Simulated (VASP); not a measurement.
# Eu4S4 in VASP: single point with PBE

Aim: the single point of Eu4S4 with PBE.

All numbers are computed with VASP 6.6.1; they aren't measurements. Logs are shortened: lines on timing, memory, paths and dates and some standing lists are left out, and cuts for length are marked.

### 1 The cell of the first run

The cell holds a molecule in a box, 8 atoms: a = 11.910 Å, b = 11.910 Å, c = 11.910 Å, α = 90.00°, β = 90.00°, γ = 90.00°.

### 2 Single point, PBE, collinear spin, ferromagnetic start

File INCAR:

```
PREC     = Accurate       # precision mode
ENCUT    = 520            # plane-wave cutoff, eV
EDIFF    = 1E-6           # SCF threshold, eV
ISMEAR   = 0              # smearing method
SIGMA    = 0.01           # smearing width, eV
LREAL    = False          # projectors in reciprocal space
LASPH    = True           # aspherical terms in the spheres
NELM     = 150            # most SCF steps
ALGO     = Normal         # electronic algorithm
ISIF     = 2              # what is computed and relaxed
LWAVE    = False          # write WAVECAR
LCHARG   = True           # write CHGCAR
ISPIN    = 2              # spin polarisation
MAGMOM   = 7 7 7 7 0 0 0 0 # initial moments
LORBIT   = 11             # projections on sites
LMAXMIX  = 6              # l up to which the mixer works
GGA      = PE             # functional
LELF     = True           # ELF
LVHAR    = True         
NBANDS   = 60             # bands
```

File KPOINTS:

```
Automatic mesh
0
Gamma
  1 1 1
```

File POSCAR:

```
EuS
1.0
   11.9100000000      0.0000000000      0.0000000000
    0.0000000000     11.9100000000      0.0000000000
    0.0000000000      0.0000000000     11.9100000000
Eu S
4 4
Direct
    0.6175214100      0.6175214100      0.6175214100
    0.6175214100      0.3827674200      0.3827674200
    0.3827674200      0.6175214100      0.3827674200
    0.3827674200      0.3827674200      0.6175214100
    0.6224550800      0.6224550800      0.3778337500
    0.6224550800      0.3778337500      0.6224550800
    0.3778337500      0.6224550800      0.6224550800
    0.3778337500      0.3778337500      0.3778337500
```

Potentials or basis: VASP PAW PBE potentials, release 64 (Eu, S).

Run with:

```bash
> cat potpaw_PBE.64/Eu/POTCAR potpaw_PBE.64/S/POTCAR > POTCAR
> mpirun -np 1 vasp_gam > vasp.out
```

OUTCAR:

```text
PREC = Accurate
   ENCUT = 520
   EDIFF = 1E-6
   ISMEAR = 0
   LREAL = False
   LASPH = True
   NELM = 150
   ISIF = 2
   ISPIN = 2
   LORBIT = 11
   GGA = PE

 ion  position               nearest neighbor table
   1  0.618  0.618  0.618-   5 2.86   6 2.86   7 2.86
   2  0.618  0.383  0.383-   5 2.86   6 2.86   8 2.86
   3  0.383  0.618  0.383-   5 2.86   7 2.86   8 2.86
   4  0.383  0.383  0.618-   6 2.86   7 2.86   8 2.86
   5  0.622  0.622  0.378-   1 2.86   2 2.86   3 2.86
   6  0.622  0.378  0.622-   1 2.86   2 2.86   4 2.86
   7  0.378  0.622  0.622-   1 2.86   3 2.86   4 2.86
   8  0.378  0.378  0.378-   2 2.86   3 2.86   4 2.86

  LATTYP: Found a simple cubic cell.
 ALAT       =    11.9100000000

  Lattice vectors:

 A1 = (  11.9100000000,   0.0000000000,   0.0000000000)
 A2 = (   0.0000000000,  11.9100000000,   0.0000000000)
 A3 = (   0.0000000000,   0.0000000000,  11.9100000000)

Analysis of symmetry for initial positions (statically):
=====================================================================
 Subroutine PRICEL returns:
 Original cell was already a primitive cell.

 Routine SETGRP: Setting up the symmetry group for a
 simple cubic supercell.

 Subroutine GETGRP returns: Found 24 space group operations
 (whereof  6 operations were pure point group operations)
 out of a pool of 48 trial point group operations.

The static configuration has the point symmetry C_3v.
 The point group associated with its full space group is T_d .

Analysis of symmetry for dynamics (positions and initial velocities):
=====================================================================
 Subroutine PRICEL returns:
 Original cell was already a primitive cell.

 Routine SETGRP: Setting up the symmetry group for a
 simple cubic supercell.

 Subroutine GETGRP returns: Found 24 space group operations
 (whereof  6 operations were pure point group operations)
 out of a pool of 48 trial point group operations.

The dynamic configuration has the point symmetry C_3v.
 The point group associated with its full space group is T_d .

Analysis of structural, dynamic, and magnetic symmetry:
=====================================================================
 Subroutine PRICEL returns:
[... 141 lines left out ...]
  ext. energy  EPLUGINS =         0.00000000
  ---------------------------------------------------
  free energy    TOTEN  =       -71.72100792 eV

  energy without entropy =      -71.72100792  energy(sigma->0) =      -71.72100792

 E-fermi :  -1.4263     XC(G=0):  -2.2311

 val. band max:       -1.5896166278   @ k =   0.0000   0.0000   0.0000
 cond. band min:      -0.9319950386   @ k =   0.0000   0.0000   0.0000
 fundamental gap:      0.6576215893
 Fermi energy:        -1.4263223136

 spin component 1

 k-point     1 :       0.0000    0.0000    0.0000
  band No.  band energies     occupation
      1     -43.1550      1.00000
      2     -43.1454      1.00000
      3     -43.1454      1.00000
      4     -43.1454      1.00000
      5     -22.2360      1.00000
      6     -22.1168      1.00000
[... 50 lines left out ...]
     57      -1.5929      1.00000
     58      -1.5896      1.00000
 Fermi energy:        -1.4263223136

 spin component 2

 k-point     1 :       0.0000    0.0000    0.0000
  band No.  band energies     occupation
      1     -40.0171      1.00000
      2     -40.0037      1.00000
      3     -40.0037      1.00000
      4     -40.0037      1.00000
      5     -20.0423      1.00000
      6     -19.8966      1.00000
[... 50 lines left out ...]
     57       2.0719      0.00000
     58       2.0752      0.00000
 [bands above 58 left out]

------------------------ aborting loop because EDIFF is reached ----------------------------------------

  FORCE on cell =-STRESS in cart. coord.  units (eV):
  Direction    XX          YY          ZZ          XY          YZ          ZX
  --------------------------------------------------------------------------------------
  -------------------------------------------------------------------------------------
  Total       -6.0301474     -6.0301474     -6.0301474      0.0000000     -0.0000000     -0.0000000
  in kB       -5.7187779     -5.7187779     -5.7187779      0.0000000     -0.0000000     -0.0000000
  external PRESSURE =      -5.7187779 kB  Pullay stress =       0.0000000 kB

 VOLUME and BASIS-vectors are now :
 -----------------------------------------------------------------------------
  energy-cutoff  :      520.00
  volume of cell :     1689.41
      direct lattice vectors                 reciprocal lattice vectors
    11.910000000  0.000000000  0.000000000     0.083963056  0.000000000  0.000000000
     0.000000000 11.910000000  0.000000000     0.000000000  0.083963056  0.000000000
     0.000000000  0.000000000 11.910000000     0.000000000  0.000000000  0.083963056

 POSITION                                       TOTAL-FORCE (eV/Angst)
 -----------------------------------------------------------------------------------
      7.35468      7.35468      7.35468        -0.601181     -0.601181     -0.601181
      7.35468      4.55876      4.55876        -0.601181      0.601181      0.601181
      4.55876      7.35468      4.55876         0.601181     -0.601181      0.601181
      4.55876      4.55876      7.35468         0.601181      0.601181     -0.601181
      7.41344      7.41344      4.50000        -0.419269     -0.419269      0.419269
      7.41344      4.50000      7.41344        -0.419269      0.419269     -0.419269
      4.50000      7.41344      7.41344         0.419269     -0.419269     -0.419269
      4.50000      4.50000      4.50000         0.419269      0.419269      0.419269
 -----------------------------------------------------------------------------------
    total drift:                                0.000000      0.000000      0.000000

  FREE ENERGIE OF THE ION-ELECTRON SYSTEM (eV)
  ---------------------------------------------------
  free  energy   TOTEN  =       -71.7210079170 eV

  energy  without entropy=      -71.7210079170  energy(sigma->0) =      -71.72100792

 total charge

# of ion       s       p       d       f       tot
--------------------------------------------------
    1        2.039   5.734   0.289   6.765  14.828
    2        2.039   5.734   0.289   6.765  14.828
    3        2.039   5.734   0.289   6.765  14.828
    4        2.039   5.734   0.289   6.765  14.828
    5        1.327   2.386   0.000   0.000   3.713
    6        1.327   2.386   0.000   0.000   3.713
    7        1.327   2.386   0.000   0.000   3.713
    8        1.327   2.386   0.000   0.000   3.713
--------------------------------------------------
tot         13.463  32.480   1.157  27.061  74.162

 magnetization (x)

# of ion       s       p       d       f       tot
--------------------------------------------------
    1       -0.009  -0.118   0.069   6.741   6.682
    2       -0.009  -0.118   0.069   6.741   6.682
    3       -0.009  -0.118   0.069   6.741   6.682
    4       -0.009  -0.118   0.069   6.741   6.682
    5       -0.003  -0.059   0.000   0.000  -0.062
    6       -0.003  -0.059   0.000   0.000  -0.062
    7       -0.003  -0.059   0.000   0.000  -0.062
    8       -0.003  -0.059   0.000   0.000  -0.062
--------------------------------------------------
tot         -0.051  -0.707   0.275  26.964  26.480
```

OSZICAR:

```text
N       E                     dE             d eps       ncg     rms          rms(c)
DAV:   1     0.124608575481E+04    0.12461E+04   -0.30179E+04   284   0.276E+03
[... 33 lines left out ...]
DAV:  35    -0.717209587707E+02   -0.83268E-04   -0.34240E-05   244   0.314E-02    0.147E-02
DAV:  36    -0.717209876466E+02   -0.28876E-04   -0.17633E-05   200   0.192E-02    0.987E-03
DAV:  37    -0.717209961011E+02   -0.84545E-05   -0.62754E-06   196   0.183E-02    0.706E-03
DAV:  38    -0.717210003992E+02   -0.42982E-05   -0.35846E-06   212   0.138E-02    0.617E-03
DAV:  39    -0.717210054111E+02   -0.50119E-05   -0.19408E-06   204   0.149E-02    0.586E-03
DAV:  40    -0.717210069277E+02   -0.15166E-05   -0.84603E-07   212   0.122E-02    0.553E-03
DAV:  41    -0.717210079170E+02   -0.98931E-06   -0.31289E-07   204   0.127E-02
   1 F= -.71721008E+02 E0= -.71721008E+02  d E =-.132645-117  mag=    28.0000
```

stdout:

```text
POSCAR found type information on POSCAR EuS
 POSCAR found :  2 types and       8 ions
 scaLAPACK will be used
 LDA part: xc-table for (Slater+PW92), standard interpolation
 POSCAR, INCAR and KPOINTS ok, starting setup
 FFT: planning ... GRIDC
[... 16 lines left out ...]
|     the parameter NBANDS in file INCAR to ensure that the highest band      |
|     is unoccupied at all k-points. It is always recommended to include      |
|     a few unoccupied bands to accelerate the convergence of                 |
|     molecular-dynamics runs (even for insulators or semiconductors),        |
|     since the presence of unoccupied bands improves wavefunction            |
|     prediction and helps to suppress 'band-crossings'.                      |
|                                                                             |
 -----------------------------------------------------------------------------
```

Wall time 41 min (1 thread of Intel Xeon 8259CL, shared host); peak memory 1.8 GiB.

Results:

* Free energy: -71.7210 eV
* Largest force: 1.041 eV/Å
* Gap between the frontier levels: 0.66 eV
* Net moment: 28.00 μB per cell
* Site moments: Eu +6.68; S -0.06 μB
* Valence electrons inside the program's atomic spheres: Eu 14.83; S 3.71

Forces in eV/Å, atoms in the order of the input:
```
Eu  -0.601 -0.601 -0.601
Eu  -0.601  0.601  0.601
Eu   0.601 -0.601  0.601
Eu   0.601  0.601 -0.601
S   -0.419 -0.419  0.419
S   -0.419  0.419 -0.419
S    0.419 -0.419 -0.419
S    0.419  0.419  0.419
```

Caveat: the highest band isn't always empty, so the run may have too few bands; spin-orbit coupling is left out, which moves the levels of the heavy elements; semilocal functionals describe open f shells poorly, which spoils levels, moments and volumes. The state reached can hang on the start; a lower one may exist.

Follow-up:

There is a warning in the output of the VASP run above:

```
Your highest band is occupied at some k-points! Unless you are
performing a calculation for an insulator or semiconductor, without
unoccupied bands, you have included TOO FEW BANDS!! Please increase
the parameter NBANDS in file INCAR to ensure that the highest band
is unoccupied at all k-points. It is always recommended to include
a few unoccupied bands to accelerate the convergence of
molecular-dynamics runs (even for insulators or semiconductors),
since the presence of unoccupied bands improves wavefunction
prediction and helps to suppress 'band-crossings'.
```

With 60 bands the highest one wasn't always empty. A run without an empty band can't tell whether further states should be occupied, and if they should, its results are off.

So the calculation was run again with this line in the INCAR, all else as before:

```
NBANDS = 84
```

The warning no longer appears.

|  | first run | second run |
| --- | --- | --- |
| energy per atom, σ → 0 (eV) | -8.9651 | -8.9651 |
| pressure (GPa) | -0.57 | -0.57 |
| size of the cell's net moment (μB) | 28.00 | 28.00 |
| largest force on an atom (eV/Å) | 1.041 | 1.041 |

Here the values hardly move, which could only be known by checking.

Both runs used VASP 6.6.1, the later one in a build with local bug fixes. The second took 14 min on one core of an Intel Xeon 6975P-C, on a shared host.
